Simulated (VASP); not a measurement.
# MgO2 (R-3m) in VASP: notebook

Runs on MgO2. Level: PBEsol. Tasks: single point.

Everything below comes from runs of VASP 6.6.1. Logs are shortened: lines on timing, memory, paths and dates and some standing lists are left out, and cuts for length are marked.

### 1 The cell of the first run

It takes space group R-3m (No. 166, trigonal). The conventional cell has a = 3.168 Å, b = 3.168 Å, c = 10.371 Å, α = 90.00°, β = 90.00°, γ = 120.00°. Within 2.8 Å of Mg (site symmetry -3m) lie 6 O at 2.08 Å. O (site symmetry 3m) has 1 O at 1.47 Å within 2.0 Å.

### 2 Single point, PBEsol

Input file INCAR:

```
ALGO = Normal
EDIFF = 1E-6
ENCUT = 520
GGA = PS
ISIF = 2
ISMEAR = 0
LASPH = T
LCHARG = F
LREAL = F
LWAVE = F
NBANDS = 14
NELM = 60
PREC = Accurate
SIGMA = 0.02
```

Input file KPOINTS:

```
k-points
0
Gamma
  12 12 12
```

Input file POSCAR:

```
MgO2
1.0
    1.5839843869      0.9145138122      3.4568788297
   -1.5839843869      0.9145138122      3.4568788297
    0.0000000000     -1.8290276243      3.4568788297
Mg O
1 2
Direct
    0.0000000000      0.0000000000      0.0000000000
    0.4291840376      0.4291840376      0.4291840376
    0.5708159624      0.5708159624      0.5708159624
```

Potentials or basis: VASP PAW PBE potentials, release 64 (Mg, O).

Launch:

```console
$ cat potpaw_PBE.64/Mg/POTCAR potpaw_PBE.64/O/POTCAR > POTCAR
$ mpirun -np 1 vasp_std > vasp.out
```

OUTCAR:

```text
EDIFF = 1E-6
   ENCUT = 520
   GGA = PS
   ISIF = 2
   ISMEAR = 0
   LASPH = T
   LREAL = F
   NELM = 60
   PREC = Accurate

 ion  position               nearest neighbor table
   1  0.000  0.000  0.000-   3 2.08   3 2.08   2 2.08   2 2.08   3 2.08   2 2.08
   2  0.429  0.429  0.429-   3 1.47   1 2.08   1 2.08   1 2.08
   3  0.571  0.571  0.571-   2 1.47   1 2.08   1 2.08   1 2.08

  LATTYP: Found a trigonal (rhomboedric) cell.
 ALAT       =     3.9109274212
 COS(alpha) =     0.6719256509

  Lattice vectors:

 A1 = (   1.5839843869,   0.9145138122,   3.4568788297)
 A2 = (  -1.5839843869,   0.9145138122,   3.4568788297)
 A3 = (   0.0000000000,  -1.8290276243,   3.4568788297)

Analysis of symmetry for initial positions (statically):
=====================================================================
 Subroutine PRICEL returns:
 Original cell was already a primitive cell.

 Routine SETGRP: Setting up the symmetry group for a
 trigonal (rhombohedral) supercell.

 Subroutine GETGRP returns: Found 12 space group operations
 (whereof 12 operations were pure point group operations)
 out of a pool of 12 trial point group operations.

The static configuration has the point symmetry D_3d.

Analysis of symmetry for dynamics (positions and initial velocities):
=====================================================================
 Subroutine PRICEL returns:
 Original cell was already a primitive cell.

 Routine SETGRP: Setting up the symmetry group for a
 trigonal (rhombohedral) supercell.

 Subroutine GETGRP returns: Found 12 space group operations
 (whereof 12 operations were pure point group operations)
 out of a pool of 12 trial point group operations.

The dynamic configuration has the point symmetry D_3d.

 Subroutine INISYM returns: Found 12 space group operations
 (whereof 12 operations are pure point group operations),
 and found     1 'primitive' translations

----------------------------------------------------------------------------------------

                                     Primitive cell

  volume of cell :      30.0453

  direct lattice vectors                    reciprocal lattice vectors
     1.583984387  0.914513812  3.456878830     0.315659677  0.182246200  0.096426097
    -1.583984387  0.914513812  3.456878830    -0.315659677  0.182246200  0.096426097
     0.000000000 -1.829027624  3.456878830     0.000000000 -0.364492399  0.096426097

  length of vectors
     3.910927421  3.910927421  3.910927421     0.377031433  0.377031433  0.377031433

  position of ions in fractional coordinates (direct lattice)
     0.000000000  0.000000000  0.000000000
     0.429184038  0.429184038  0.429184038
     0.570815962  0.570815962  0.570815962

  ion indices of the primitive-cell ions
   primitive index   ion index
                 1           1
                 2           2
                 3           3

----------------------------------------------------------------------------------------

 KPOINTS: k-points

Automatic generation of k-mesh.
 Grid dimensions read from file:
 generate k-points for:   12   12   12

 Generating k-lattice:

  Cartesian coordinates                     Fractional coordinates (reciprocal lattice)
     0.026304973  0.015187183  0.008035508     0.083333333  0.000000000 -0.000000000
    -0.026304973  0.015187183  0.008035508     0.000000000  0.083333333 -0.000000000
     0.000000000 -0.030374367  0.008035508    -0.000000000 -0.000000000  0.083333333

  Length of vectors
     0.031419286  0.031419286  0.031419286

  Shift w.r.t. Gamma in fractional coordinates (k-lattice)
     0.000000000  0.000000000  0.000000000

 Subroutine IBZKPT returns following result:
 ===========================================

 Found    189 irreducible k-points:

 Following reciprocal coordinates:
            Coordinates               Weight
  0.000000  0.000000  0.000000      1.000000
  0.083333  0.000000  0.000000      6.000000
  0.166667  0.000000  0.000000      6.000000
  0.250000  0.000000 -0.000000      6.000000
  0.333333  0.000000  0.000000      6.000000
  0.416667  0.000000  0.000000      6.000000
[... 16 lines left out ...]
  0.500000  0.166667  0.000000     12.000000
 -0.416667  0.166667 -0.000000     12.000000
 [... further k-points ...]
   k-points           NKPTS =    189   k-points in BZ     NKDIM =    189   number of bands    NBANDS=     14
   number of dos      NEDOS =    301   number of ions     NIONS =      3
   total plane-waves  NPLWV =  27000
   dimension x,y,z NGX =    30 NGY =   30 NGZ =   30
   dimension x,y,z NGXF=    60 NGYF=   60 NGZF=   60
   ions per type =               1   2
   NGX,Y,Z   is equivalent  to a cutoff of  12.75, 12.75, 12.75 a.u.
   NGXF,Y,Z  is equivalent  to a cutoff of  25.50, 25.50, 25.50 a.u.
 SYSTEM =  unknown system
   PREC   = accura    normal or accurate (medium, high low for compatibility)
   ISTART =      0    job   : 0-new  1-cont  2-samecut
   ICHARG =      2    charge: 1-file 2-atom 10-const
   ISPIN  =      1    spin polarized calculation?
   LNONCOLLINEAR =      F non collinear calculations
   LSORBIT =      F    spin-orbit coupling
   LASPH  =      T    aspherical Exc in radial PAW
   ENCUT  =  520.0 eV  38.22 Ry    6.18 a.u.   7.27  7.27  7.27*2*pi/ulx,y,z
   NELM   =     60;   NELMIN=  2; NELMDL= -5     # of ELM steps
   EDIFF  = 0.1E-05   stopping-criterion for ELM
   LREAL  =      F    real-space projection
   EDIFFG = 0.1E-04   stopping-criterion for IOM
   NSW    =      0    number of steps for IOM
   IBRION =     -1    ionic relax: 0-MD 1-quasi-New 2-CG
   NFREE  =      0    steps in history (QN), initial steepest desc. (CG)
   ISIF   =      2    stress and relaxation
   ISYM   =      2    0-nonsym 1-usesym 2-fastsym
   POTIM  = 0.5000    time-step for ionic-motion
   TEBEG  =    0.0;   TEEND  =   0.0 temperature during run
   PSTRESS=    0.0 pullay stress
   NELECT =      14.0000    total number of electrons
   NUPDOWN=      -1.0000    fix difference up-down
   EMIN   =  10.00;   EMAX   =-10.00  energy-range for DOS
   EFERMI =   0.00;   METHOD = LEGACY
   ISMEAR =     0;   SIGMA  =   0.02  broadening in eV -4-tet -1-fermi 0-gaus
   EFERMI_NEDOS =   21; number of points for ismear=-14 and -15
   IALGO  =     38    algorithm
   IMIX   =      4    mixing-type and parameters
     AMIX     =   0.40;   BMIX     =  1.00
     AMIX_MAG =   1.60;   BMIX_MAG =  1.00
  volume/ion in A,a.u.               =      10.02        67.59
  Fermi-wavevector in a.u.,A,eV,Ry     =   1.269186  2.398414 21.916720  1.610833
  Thomas-Fermi vector in A             =   2.402241
   LORBIT       =      0    0 simple, 1 ext, 2 COOP (PROOUT), +10 PAW based schemes
   GGA     = PS    functional components
   LHFCALC =     F    Hartree Fock is set to
   AEXX    =    0.0000 exact exchange contribution
   IVDW    =     0    specifies the selected vdW correction
   LEPSILON=     F    determine dielectric tensor
   LRPA    =     F    only Hartree local field effects (RPA)
 non-spin polarized calculation
 Gauss-broadening in eV      SIGMA  =   0.02
  energy-cutoff  :      520.00
  volume of cell :       30.05
 maximum number of plane-waves:       826
 NGX is ok and might be reduce to    30
   NGX = 15   NGY = 15   NGZ = 15

 number of electron      14.0000002 magnetization

 Free energy of the ion-electron system (eV)
  ---------------------------------------------------
  ext. energy  EPLUGINS =         0.00000000
  ---------------------------------------------------
  free energy    TOTEN  =       -17.22228939 eV

  energy without entropy =      -17.22228939  energy(sigma->0) =      -17.22228939

 E-fermi :   3.0725     XC(G=0): -10.6182

 val. band max:        2.9480532372   @ k =   0.5000   0.5000   0.5000
 cond. band min:       5.4065979231   @ k =   0.5000   0.5000   0.5000
 fundamental gap:      2.4585446859
 Fermi energy:         3.0725451100

 k-point     1 :       0.0000    0.0000    0.0000
  band No.  band energies     occupation
      1     -18.7337      2.00000
      2     -11.5373      2.00000
      3      -5.0795      2.00000
      4      -0.5752      2.00000
      5      -0.5752      2.00000
      6       2.0939      2.00000
      7       2.0939      2.00000
      8       7.5381      0.00000
      9       7.9922      0.00000
     10      15.1997      0.00000
     11      16.9188      0.00000
     12      17.7343      0.00000
     13      17.7343      0.00000
     14      19.7396      0.00000

 k-point     2 :       0.0833    0.0000    0.0000
  band No.  band energies     occupation
      1     -18.7004      2.00000
      2     -11.5591      2.00000
      3      -5.0250      2.00000
      4      -0.7827      2.00000
      5      -0.6013      2.00000
      6       2.0391      2.00000
      7       2.0617      2.00000
      8       7.7078      0.00000
      9       8.0995      0.00000
     10      15.2137      0.00000
     11      16.9942      0.00000
     12      17.0616      0.00000
     13      17.9338      0.00000
     14      19.4102      0.00000

 k-point     3 :       0.1667    0.0000    0.0000
  band No.  band energies     occupation
      1     -18.6077      2.00000
      2     -11.6188      2.00000
      3      -4.8747      2.00000
      4      -1.3119      2.00000
      5      -0.6711      2.00000
      6       1.9143      2.00000
      7       1.9747      2.00000
      8       7.8063      0.00000
      9       8.6980      0.00000
     10      15.2369      0.00000
     11      15.8365      0.00000
     12      17.3444      0.00000
     13      18.5150      0.00000
     14      18.6832      0.00000
[... 324 lines left out ...]
 k-point    23 :       0.5000    0.1667    0.0000
  band No.  band energies     occupation
      1     -18.1731      2.00000
      2     -11.9791      2.00000
      3      -3.8415      2.00000
      4      -3.1033      2.00000
      5      -1.3097      2.00000
      6       1.3523      2.00000
      7       1.9408      2.00000
      8       7.1887      0.00000
      9      12.2146      0.00000
     10      13.0961      0.00000
     11      15.3670      0.00000
     12      17.4403      0.00000
     13      17.8685      0.00000
     14      20.3783      0.00000

 k-point    24 :      -0.4167    0.1667   -0.0000
  band No.  band energies     occupation
      1     -18.1604      2.00000
      2     -11.9181      2.00000
      3      -4.0153      2.00000
      4      -3.0386      2.00000
      5      -1.3660      2.00000
      6       1.4206      2.00000
      7       1.7139      2.00000
      8       7.2850      0.00000
      9      12.2480      0.00000
     10      13.3213      0.00000
     11      15.6652      0.00000
     12      17.3739      0.00000
     13      17.6218      0.00000
     14      20.3683      0.00000

 [... further k-points ...]
[... 5 lines left out ...]
  --------------------------------------------------------------------------------------
  -------------------------------------------------------------------------------------
  Total       -0.1438127     -0.1438127      0.2429037      0.0000000      0.0000000      0.0000000
  in kB       -7.6688681     -7.6688681     12.9529331      0.0000000      0.0000000      0.0000000
  external PRESSURE =      -0.7949343 kB  Pullay stress =       0.0000000 kB

 VOLUME and BASIS-vectors are now :
 -----------------------------------------------------------------------------
  energy-cutoff  :      520.00
  volume of cell :       30.05
      direct lattice vectors                 reciprocal lattice vectors
     1.583984387  0.914513812  3.456878830     0.315659677  0.182246200  0.096426097
    -1.583984387  0.914513812  3.456878830    -0.315659677  0.182246200  0.096426097
     0.000000000 -1.829027624  3.456878830     0.000000000 -0.364492399  0.096426097

 POSITION                                       TOTAL-FORCE (eV/Angst)
 -----------------------------------------------------------------------------------
      0.00000      0.00000      0.00000         0.000000     -0.000000      0.000000
      0.00000      0.00000      4.45091         0.000000     -0.000000     -0.234124
      0.00000      0.00000      5.91972         0.000000      0.000000      0.234124
 -----------------------------------------------------------------------------------
    total drift:                                0.000000     -0.000000      0.000000

  FREE ENERGIE OF THE ION-ELECTRON SYSTEM (eV)
  ---------------------------------------------------
  free  energy   TOTEN  =       -17.2222893946 eV

  energy  without entropy=      -17.2222893946  energy(sigma->0) =      -17.22228939
```

Run time: 1.9 min. Hardware: 1 thread of AMD EPYC 7R43 (Zen 3), shared host; peak memory 0.18 GiB.

What came out:

| Property | Result |
| --- | --- |
| Free energy | -17.2223 eV |
| Pressure | -0.1 GPa |
| Largest force | 0.234 eV/Å |
| Band gap on the k mesh | 2.46 eV, direct |

Forces on the atoms (eV/Å):
```
Mg   0.000  0.000  0.000
O    0.000  0.000 -0.234
O    0.000  0.000  0.234
```

Caveat: the PAW data sets were made with another functional, which shifts forces and pressure a little.

[end of part 1 of 2]
